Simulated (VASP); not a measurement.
# CdS (R3m) in VASP: notebook

Runs on CdS. Level: r2SCAN. Tasks: dielectric tensor.

All numbers are computed with VASP 6.6.1; they aren't measurements. Logs are shortened: lines on timing, memory, paths and dates and some standing lists are left out, and cuts for length are marked.

### 1 The cell of the first run

The structure is trigonal, space group R3m (No. 160). Conventional cell: a = 4.115 Å, b = 4.115 Å, c = 10.274 Å, α = 90.00°, β = 90.00°, γ = 120.00°. Cd (site symmetry 3m) has 4 S at 2.54 Å within 3.3 Å. Within 3.3 Å of S (site symmetry 3m) lie 4 Cd at 2.54 Å.

### 2 Dielectric tensor, r2SCAN (epitaxial 111 strain -1.0%)

The input, INCAR:

```
PREC = Accurate
ENCUT = 520
EDIFF = 1E-8
ISMEAR = 0
SIGMA = 0.01
LREAL = F
LASPH = T
NELM = 80
ALGO = Normal
ISIF = 2
LWAVE = F
LCHARG = F
METAGGA = R2SCAN
LMIXTAU = T
LCALCEPS = T
```

The input, KPOINTS:

```
regular mesh
0
Gamma
  6 6 6
```

The input, POSCAR:

```
CdS
1.0
    0.0373406500      2.9471633446      2.9471633446
    2.9471633446      0.0373406500      2.9471633446
    2.9471633446      2.9471633446      0.0373406500
Cd S
1 1
Direct
    0.0014428210      0.0014428210      0.0014428210
    0.2485571790      0.2485571790      0.2485571790
```

Potentials or basis: VASP PAW PBE potentials, release 64 (Cd, S).

Launch:

```
$ cat potpaw_PBE.64/Cd/POTCAR potpaw_PBE.64/S/POTCAR > POTCAR
$ mpirun -np 1 vasp_std > vasp.out
```

OUTCAR:

```text
PREC = Accurate
   ENCUT = 520
   EDIFF = 1E-8
   ISMEAR = 0
   LREAL = F
   LASPH = T
   NELM = 80
   ISIF = 2
   METAGGA = R2SCAN

 ion  position               nearest neighbor table
   1  0.001  0.001  0.001-   2 2.54   2 2.54   2 2.54   2 2.54
   2  0.249  0.249  0.249-   1 2.54   1 2.54   1 2.54   1 2.54

  LATTYP: Found a trigonal (rhomboedric) cell.
 ALAT       =     4.1680856378
 COS(alpha) =     0.5126288846

  Lattice vectors:

 A1 = (   0.0373406500,   2.9471633446,   2.9471633446)
 A2 = (   2.9471633446,   0.0373406500,   2.9471633446)
 A3 = (   2.9471633446,   2.9471633446,   0.0373406500)

Analysis of symmetry for initial positions (statically):
=====================================================================
 Subroutine PRICEL returns:
 Original cell was already a primitive cell.

 Routine SETGRP: Setting up the symmetry group for a
 trigonal (rhombohedral) supercell.

 Subroutine GETGRP returns: Found  6 space group operations
 (whereof  6 operations were pure point group operations)
 out of a pool of 12 trial point group operations.

The static configuration has the point symmetry C_3v.

Analysis of symmetry for dynamics (positions and initial velocities):
=====================================================================
 Subroutine PRICEL returns:
 Original cell was already a primitive cell.

 Routine SETGRP: Setting up the symmetry group for a
 trigonal (rhombohedral) supercell.

 Subroutine GETGRP returns: Found  6 space group operations
 (whereof  6 operations were pure point group operations)
 out of a pool of 12 trial point group operations.

The dynamic configuration has the point symmetry C_3v.

 Subroutine INISYM returns: Found  6 space group operations
 (whereof  6 operations are pure point group operations),
 and found     1 'primitive' translations

----------------------------------------------------------------------------------------

                                     Primitive cell

  volume of cell :      50.2238

  direct lattice vectors                    reciprocal lattice vectors
     0.037340650  2.947163345  2.947163345    -0.172913480  0.170750071  0.170750071
     2.947163345  0.037340650  2.947163345     0.170750071 -0.172913480  0.170750071
     2.947163345  2.947163345  0.037340650     0.170750071  0.170750071 -0.172913480

  length of vectors
     4.168085638  4.168085638  4.168085638     0.297002096  0.297002096  0.297002096

  position of ions in fractional coordinates (direct lattice)
     0.001442821  0.001442821  0.001442821
     0.248557179  0.248557179  0.248557179

  ion indices of the primitive-cell ions
   primitive index   ion index
                 1           1
                 2           2

----------------------------------------------------------------------------------------

 KPOINTS: regular mesh

Automatic generation of k-mesh.
 Grid dimensions read from file:
 generate k-points for:    6    6    6

 Generating k-lattice:

  Cartesian coordinates                     Fractional coordinates (reciprocal lattice)
    -0.028818913  0.028458345  0.028458345     0.166666667  0.000000000 -0.000000000
     0.028458345 -0.028818913  0.028458345     0.000000000  0.166666667 -0.000000000
     0.028458345  0.028458345 -0.028818913     0.000000000  0.000000000  0.166666667

  Length of vectors
     0.049500349  0.049500349  0.049500349

  Shift w.r.t. Gamma in fractional coordinates (k-lattice)
     0.000000000  0.000000000  0.000000000

 Subroutine IBZKPT returns following result:
 ===========================================

 Found     32 irreducible k-points:

 Following reciprocal coordinates:
            Coordinates               Weight
  0.000000  0.000000  0.000000      1.000000
  0.166667 -0.000000 -0.000000      6.000000
  0.333333  0.000000 -0.000000      6.000000
  0.500000  0.000000  0.000000      3.000000
  0.166667  0.166667 -0.000000      6.000000
  0.333333  0.166667 -0.000000     12.000000
[... 16 lines left out ...]
  0.500000  0.500000  0.166667      6.000000
 -0.333333  0.500000  0.166667     12.000000
 [... further k-points ...]
   k-points           NKPTS =     32   k-points in BZ     NKDIM =     32   number of bands    NBANDS=     13
   number of dos      NEDOS =    301   number of ions     NIONS =      2
   total plane-waves  NPLWV =  32768
   dimension x,y,z NGX =    32 NGY =   32 NGZ =   32
   dimension x,y,z NGXF=    64 NGYF=   64 NGZF=   64
   ions per type =               1   1
   NGX,Y,Z   is equivalent  to a cutoff of  12.76, 12.76, 12.76 a.u.
   NGXF,Y,Z  is equivalent  to a cutoff of  25.53, 25.53, 25.53 a.u.
 SYSTEM =  unknown system
   PREC   = accura    normal or accurate (medium, high low for compatibility)
   ISTART =      0    job   : 0-new  1-cont  2-samecut
   ICHARG =      2    charge: 1-file 2-atom 10-const
   ISPIN  =      1    spin polarized calculation?
   LNONCOLLINEAR =      F non collinear calculations
   LSORBIT =      F    spin-orbit coupling
   LASPH  =      T    aspherical Exc in radial PAW
   ENCUT  =  520.0 eV  38.22 Ry    6.18 a.u.   7.75  7.75  7.75*2*pi/ulx,y,z
   NELM   =     80;   NELMIN=  2; NELMDL= -5     # of ELM steps
   EDIFF  = 0.1E-07   stopping-criterion for ELM
   LREAL  =      F    real-space projection
   EDIFFG = 0.1E-06   stopping-criterion for IOM
   NSW    =      0    number of steps for IOM
   IBRION =     -1    ionic relax: 0-MD 1-quasi-New 2-CG
   NFREE  =      0    steps in history (QN), initial steepest desc. (CG)
   ISIF   =      2    stress and relaxation
   ISYM   =      2    0-nonsym 1-usesym 2-fastsym
   POTIM  = 0.5000    time-step for ionic-motion
   TEBEG  =    0.0;   TEEND  =   0.0 temperature during run
   PSTRESS=    0.0 pullay stress
   NELECT =      18.0000    total number of electrons
   NUPDOWN=      -1.0000    fix difference up-down
   EMIN   =  10.00;   EMAX   =-10.00  energy-range for DOS
   EFERMI =   0.00;   METHOD = LEGACY
   ISMEAR =     0;   SIGMA  =   0.01  broadening in eV -4-tet -1-fermi 0-gaus
   EFERMI_NEDOS =   21; number of points for ismear=-14 and -15
   IALGO  =     38    algorithm
   IMIX   =      4    mixing-type and parameters
     AMIX     =   0.40;   BMIX     =  1.00
     AMIX_MAG =   1.60;   BMIX_MAG =  1.00
  volume/ion in A,a.u.               =      25.11       169.46
  Fermi-wavevector in a.u.,A,eV,Ry     =   1.162864  2.197495 18.398525  1.352253
  Thomas-Fermi vector in A             =   2.299421
   LORBIT       =      0    0 simple, 1 ext, 2 COOP (PROOUT), +10 PAW based schemes
   METAGGA = R2SCAN    functional components
   LHFCALC =     F    Hartree Fock is set to
   AEXX    =    0.0000 exact exchange contribution
   IVDW    =     0    specifies the selected vdW correction
   LEPSILON=     F    determine dielectric tensor
   LRPA    =     F    only Hartree local field effects (RPA)
   LRPA       =     F
 non-spin polarized calculation
 Gauss-broadening in eV      SIGMA  =   0.01
  energy-cutoff  :      520.00
  volume of cell :       50.22
 maximum number of plane-waves:      1375
   NGX = 15   NGY = 15   NGZ = 15

 number of electron      18.0000004 magnetization

 Free energy of the ion-electron system (eV)
  ---------------------------------------------------
  ext. energy  EPLUGINS =         0.00000000
  ---------------------------------------------------
  free energy    TOTEN  =       -29.67984408 eV

  energy without entropy =      -29.67984408  energy(sigma->0) =      -29.67984408

 E-fermi :   1.0154     XC(G=0):  -9.6736

 val. band max:        0.9737248747   @ k =   0.0000   0.0000   0.0000
 cond. band min:   10000.0000000000   @ k =   0.0000   0.0000   0.0000
 fundamental gap:   9999.0262751253
 Fermi energy:         1.0154031270

 k-point     1 :       0.0000    0.0000    0.0000
  band No.  band energies     occupation
      1     -11.8504      2.00000
      2      -6.9862      2.00000
      3      -6.9736      2.00000
      4      -6.9730      2.00000
      5      -6.4824      2.00000
      6      -6.4824      2.00000
      7       0.8937      2.00000
      8       0.9735      2.00000
      9       0.9737      2.00000
     10   10000.0000      0.00000
     11   10000.0000      0.00000
     12   10000.0000      0.00000
     13   10000.0000      0.00000

 k-point     2 :       0.1667   -0.0000   -0.0000
  band No.  band energies     occupation
      1     -11.7450      2.00000
      2      -6.9459      2.00000
      3      -6.9353      2.00000
      4      -6.8678      2.00000
      5      -6.4839      2.00000
      6      -6.4819      2.00000
      7      -0.4949      2.00000
      8       0.6950      2.00000
      9       0.7717      2.00000
     10   10000.0000      0.00000
     11   10000.0000      0.00000
     12   10000.0000      0.00000
     13   10000.0000      0.00000

 k-point     3 :       0.3333    0.0000   -0.0000
  band No.  band energies     occupation
      1     -11.5337      2.00000
      2      -6.8790      2.00000
      3      -6.8739      2.00000
      4      -6.4884      2.00000
      5      -6.4661      2.00000
      6      -6.4621      2.00000
      7      -2.4201      2.00000
      8       0.3153      2.00000
      9       0.4025      2.00000
     10   10000.0000      0.00000
     11   10000.0000      0.00000
     12   10000.0000      0.00000
     13   10000.0000      0.00000
[... 305 lines left out ...]
 k-point    23 :       0.5000    0.5000    0.1667
  band No.  band energies     occupation
      1     -11.3390      2.00000
      2      -6.7555      2.00000
      3      -6.6783      2.00000
      4      -6.6154      2.00000
      5      -6.4186      2.00000
      6      -6.0665      2.00000
      7      -2.8263      2.00000
      8      -1.1972      2.00000
      9      -0.6197      2.00000
     10   10000.0000      0.00000
     11   10000.0000      0.00000
     12   10000.0000      0.00000
     13   10000.0000      0.00000

 k-point    24 :      -0.3333    0.5000    0.1667
  band No.  band energies     occupation
      1     -11.3041      2.00000
      2      -6.7368      2.00000
      3      -6.6972      2.00000
      4      -6.5635      2.00000
      5      -6.4401      2.00000
      6      -5.9044      2.00000
      7      -2.9242      2.00000
      8      -1.2439      2.00000
      9      -1.1578      2.00000
     10   10000.0000      0.00000
     11   10000.0000      0.00000
     12   10000.0000      0.00000
     13   10000.0000      0.00000

 [... further k-points ...]

------------------------ aborting loop because EDIFF is reached ----------------------------------------

            Ionic dipole moment: p[ion]=(     8.94885     8.94885     8.94885 ) |e| Angst

 Total electronic dipole moment: p[elc]=(    -0.03105    -0.03105    -0.01898 ) |e| Angst

 MACROSCOPIC STATIC DIELECTRIC TENSOR (including local field effects)
 ------------------------------------------------------
           5.389731     0.040036     0.040036
           0.040036     5.389731     0.040036
           0.040036     0.040036     5.389731
 ------------------------------------------------------

 PIEZOELECTRIC TENSOR (including local field effects) (e Angst)
          XX          YY          ZZ          XY          YZ          ZX
  --------------------------------------------------------------------------------
  x     0.05518    -0.03221    -0.03221    -0.00160    -1.90125    -0.00160
  y    -0.03221     0.05518    -0.03221    -0.00160    -0.00160    -1.90125
  z    -0.03221    -0.03221     0.05518    -1.90125    -0.00160    -0.00160

 PIEZOELECTRIC TENSOR (including local field effects) (C/m^2)
          XX          YY          ZZ          XY          YZ          ZX
  --------------------------------------------------------------------------------
  x     0.01760    -0.01027    -0.01027    -0.00051    -0.60651    -0.00051
  y    -0.01027     0.01760    -0.01027    -0.00051    -0.00051    -0.60651
  z    -0.01027    -0.01027     0.01760    -0.60651    -0.00051    -0.00051

 BORN EFFECTIVE CHARGES (including local field effects) (in |e|, cummulative output)
 ---------------------------------------------------------------------------------
 ion    1
    1     2.17952     0.01704     0.01704
    2     0.01704     2.17952     0.01704
    3     0.01704     0.01704     2.17952
 ion    2
    1    -2.17952    -0.01704    -0.01704
    2    -0.01704    -2.17952    -0.01704
    3    -0.01704    -0.01704    -2.17952

  FORCE on cell =-STRESS in cart. coord.  units (eV):
  Direction    XX          YY          ZZ          XY          YZ          ZX
  --------------------------------------------------------------------------------------
  -------------------------------------------------------------------------------------
  Total        0.3070402      0.3070402      0.3070402     -0.1026808     -0.1026808     -0.1026808
  in kB        9.7948088      9.7948088      9.7948088     -3.2755930     -3.2755930     -3.2755930
  external PRESSURE =       9.7948088 kB  Pullay stress =       0.0000000 kB

 VOLUME and BASIS-vectors are now :
 -----------------------------------------------------------------------------
  energy-cutoff  :      520.00
  volume of cell :       50.22
      direct lattice vectors                 reciprocal lattice vectors
     0.037340650  2.947163345  2.947163345    -0.172913480  0.170750071  0.170750071
     2.947163345  0.037340650  2.947163345     0.170750071 -0.172913480  0.170750071
     2.947163345  2.947163345  0.037340650     0.170750071  0.170750071 -0.172913480

 POSITION                                       TOTAL-FORCE (eV/Angst)
 -----------------------------------------------------------------------------------
      0.00856      0.00856      0.00856        -0.000003     -0.000003     -0.000003
      1.47436      1.47436      1.47436         0.000003      0.000003      0.000003
 -----------------------------------------------------------------------------------
    total drift:                               -0.000147     -0.000147     -0.000147

  FREE ENERGIE OF THE ION-ELECTRON SYSTEM (eV)
  ---------------------------------------------------
  free  energy   TOTEN  =       -29.6798440811 eV

  energy  without entropy=      -29.6798440810  energy(sigma->0) =      -29.67984408
```

Run time: 24 min. Hardware: 1 thread of Intel Xeon Platinum 8375C at 2.90GHz (Ice Lake), shared host; peak memory 0.35 GiB.

What came out:

- Band gap on the k mesh: 1.53 eV, direct
- Electronic dielectric tensor (diagonal): 5.39
- Born charges (mean of the diagonal): Cd +2.18; S -2.18 e

Levels at points of the mesh, in eV from the valence-band top:
```
           k point  band 7  band 8  band 9  band 10  band 11  band 12
(0.00, 0.00, 0.00)   -0.08    0.00    0.00     1.53     6.90     7.13
(0.50, 0.00, 0.00)   -4.40   -0.83   -0.74     3.39     7.41     7.42
(0.50, 0.50, 0.00)   -3.95   -1.96   -1.85     3.82     4.73     9.70
(0.50, 0.50, 0.50)   -4.47   -0.73   -0.73     3.56     7.57     7.57
```

Electronic dielectric tensor:
```
5.39 0.04 0.04
0.04 5.39 0.04
0.04 0.04 5.39
```

Born effective charge tensors (e):
atom 1, Cd
```
2.18 0.02 0.02
0.02 2.18 0.02
0.02 0.02 2.18
```
atom 2, S
```
-2.18 -0.02 -0.02
-0.02 -2.18 -0.02
-0.02 -0.02 -2.18
```

Dipole moments of the cell (e·Å, modulo the quantum; the electronic one includes what the last applied field induces): ionic 8.949, 8.949, 8.949; electronic -0.031, -0.031, -0.019

Caveat: the cell differs from its parent crystal (epitaxial 111 strain -1.0%); the PAW data sets were made with another functional, which shifts forces and pressure a little.

### 3 Dielectric tensor, r2SCAN (epitaxial 111 strain +1.0%)

The input, INCAR:

```
ALGO = Normal ; EDIFF = 1E-8
ENCUT = 520 ; ISIF = 2
ISMEAR = 0 ; LASPH = T
LCALCEPS = T ; LCHARG = F
LMIXTAU = T ; LREAL = F
LWAVE = F ; METAGGA = R2SCAN
NELM = 60 ; PREC = Accurate
SIGMA = 0.01
```

The input, KPOINTS:

```
k-points
0
Gamma
  6 6 6
```

The input, POSCAR:

```
CdS
1.0
   -0.0373201694      2.9312868221      2.9312868221
    2.9312868221     -0.0373201694      2.9312868221
    2.9312868221      2.9312868221     -0.0373201694
Cd S
1 1
Direct
   -0.0013720839     -0.0013720839     -0.0013720839
    0.2513720839      0.2513720839      0.2513720839
```

Potentials or basis: VASP PAW PBE potentials, release 64 (Cd, S).

Launch:

```
$ cat potpaw_PBE.64/Cd/POTCAR potpaw_PBE.64/S/POTCAR > POTCAR
$ mpirun -np 1 vasp_std > vasp.out
```

OUTCAR:

```text
EDIFF = 1E-8
   ENCUT = 520
   ISIF = 2
   ISMEAR = 0
   LASPH = T
   LREAL = F
   METAGGA = R2SCAN
   NELM = 60
   PREC = Accurate

 ion  position               nearest neighbor table
   1  0.999  0.999  0.999-   2 2.55   2 2.56   2 2.56   2 2.56
   2  0.251  0.251  0.251-   1 2.55   1 2.56   1 2.56   1 2.56

  LATTYP: Found a trigonal (rhomboedric) cell.
 ALAT       =     4.1456335658
 COS(alpha) =     0.4872288437

  Lattice vectors:

[... 605 lines left out ...]
 ion    2
    1    -2.20369     0.01658     0.01658
    2     0.01658    -2.20369     0.01658
    3     0.01658     0.01658    -2.20369

  FORCE on cell =-STRESS in cart. coord.  units (eV):
  Direction    XX          YY          ZZ          XY          YZ          ZX
  --------------------------------------------------------------------------------------
  -------------------------------------------------------------------------------------
  Total       -0.1197061     -0.1197061     -0.1197061      0.1072722      0.1072722      0.1072722
  in kB       -3.7359984     -3.7359984     -3.7359984      3.3479404      3.3479404      3.3479404
  external PRESSURE =      -3.7359984 kB  Pullay stress =       0.0000000 kB

 VOLUME and BASIS-vectors are now :
 -----------------------------------------------------------------------------
  energy-cutoff  :      520.00
  volume of cell :       51.34
      direct lattice vectors                 reciprocal lattice vectors
    -0.037320169  2.931286822  2.931286822    -0.167350105  0.169508227  0.169508227
     2.931286822 -0.037320169  2.931286822     0.169508227 -0.167350105  0.169508227
     2.931286822  2.931286822 -0.037320169     0.169508227  0.169508227 -0.167350105

 POSITION                                       TOTAL-FORCE (eV/Angst)
 -----------------------------------------------------------------------------------
      5.81726      5.81726      5.81726        -0.002430     -0.002430     -0.002430
      1.46431      1.46431      1.46431         0.002430      0.002430      0.002430
 -----------------------------------------------------------------------------------
    total drift:                                0.000265      0.000265      0.000265

  FREE ENERGIE OF THE ION-ELECTRON SYSTEM (eV)
  ---------------------------------------------------
  free  energy   TOTEN  =       -29.6828226716 eV

  energy  without entropy=      -29.6828226716  energy(sigma->0) =      -29.68282267
```

OSZICAR:

```text
N       E                     dE             d eps       ncg     rms          rms(c)
DAV:   1     0.856742594308E+02    0.85674E+02   -0.93917E+03   848   0.128E+03
DAV:   2    -0.297227847165E+02   -0.11540E+03   -0.10971E+03   967   0.298E+02
[... 13 lines left out ...]
DMP:  11    -0.296828225257E+02   -0.97146E-07   -0.84233E-07   884   0.127E-06   0.161E-06
DMP:  12    -0.296828225904E+02   -0.64647E-07   -0.49720E-07   884   0.665E-07   0.111E-06
DMP:  13    -0.296828226288E+02   -0.38408E-07   -0.27878E-07   884   0.357E-07   0.655E-07
DMP:  14    -0.296828226508E+02   -0.22064E-07   -0.16194E-07   884   0.204E-07   0.386E-07
DMP:  15    -0.296828226638E+02   -0.13004E-07   -0.96383E-08   884   0.117E-07   0.238E-07
DMP:  16    -0.296828226716E+02   -0.77528E-08   -0.58028E-08   884   0.680E-08   0.148E-07
   1 F= -.29682823E+02 E0= -.29682823E+02  d E =-.157233E-31
```

Run time: 24 min. Hardware: 1 thread of Intel Xeon Platinum 8375C at 2.90GHz (Ice Lake), shared host; peak memory 0.35 GiB.

What came out:

- Band gap on the k mesh: 1.46 eV, direct
- Electronic dielectric tensor (diagonal): 5.40
- Born charges (mean of the diagonal): Cd +2.20; S -2.20 e

Electronic dielectric tensor:
```
 5.40 -0.03 -0.03
-0.03  5.40 -0.03
-0.03 -0.03  5.40
```

Born effective charge tensors (e):
atom 1, Cd
```
 2.20 -0.02 -0.02
-0.02  2.20 -0.02
-0.02 -0.02  2.20
```
atom 2, S
```
-2.20  0.02  0.02
 0.02 -2.20  0.02
 0.02  0.02 -2.20
```

Dipole moments of the cell (e·Å, modulo the quantum; the electronic one includes what the last applied field induces): ionic 8.690, 8.690, 8.690; electronic 0.045, 0.045, 0.058

Caveat: the cell differs from its parent crystal (epitaxial 111 strain +1.0%); the PAW data sets were made with another functional, which shifts forces and pressure a little.

Where the log of VASP gives a gap of about 10000 eV, its empty bands hold a placeholder energy. The results here don't use that gap.

Follow-up:

There is a warning in the output of the VASP runs behind these results:

```
One or more components of EFIELD_PEAD are too large for comfort. In
all probability, you are too near to the onset of Zener tunneling.
Possible SOLUTIONS:
) Choose a smaller electric field.
) Use a less dense grid of k-points.
```

The finite field is too strong for this gap and k mesh. Near the onset of Zener tunnelling the polarised state is no longer stable, and the response needn't be linear. A weaker field also needs a tight EDIFF, as the signal shrinks with it.

The runs in the next table were repeated with the change shown and all else as before. The warning no longer appears.

| run | change | quantity | first run | second run |
| --- | --- | --- | --- | --- |
| CdS, r2SCAN, 6×6×6 mesh, input cell of 25.11 Å³ per atom | EFIELD_PEAD default → 0.002 0.002 0.002 | largest Born charge in size, mean of the diagonal (e) | 2.18 | 2.26 |
| CdS, r2SCAN, 6×6×6 mesh, input cell of 25.67 Å³ per atom | EFIELD_PEAD default → 0.002 0.002 0.002 | largest Born charge in size, mean of the diagonal (e) | 2.20 | 2.29 |

The weaker fields' signals are nearer the noise of the electronic convergence, so the differences are a guide to the uncertainty rather than corrections.

All runs used VASP 6.6.1, the later ones in a build with local bug fixes that don't change this comparison. The second runs took 9.6 min to 29 min each on one core of an Intel Xeon, on a shared host.
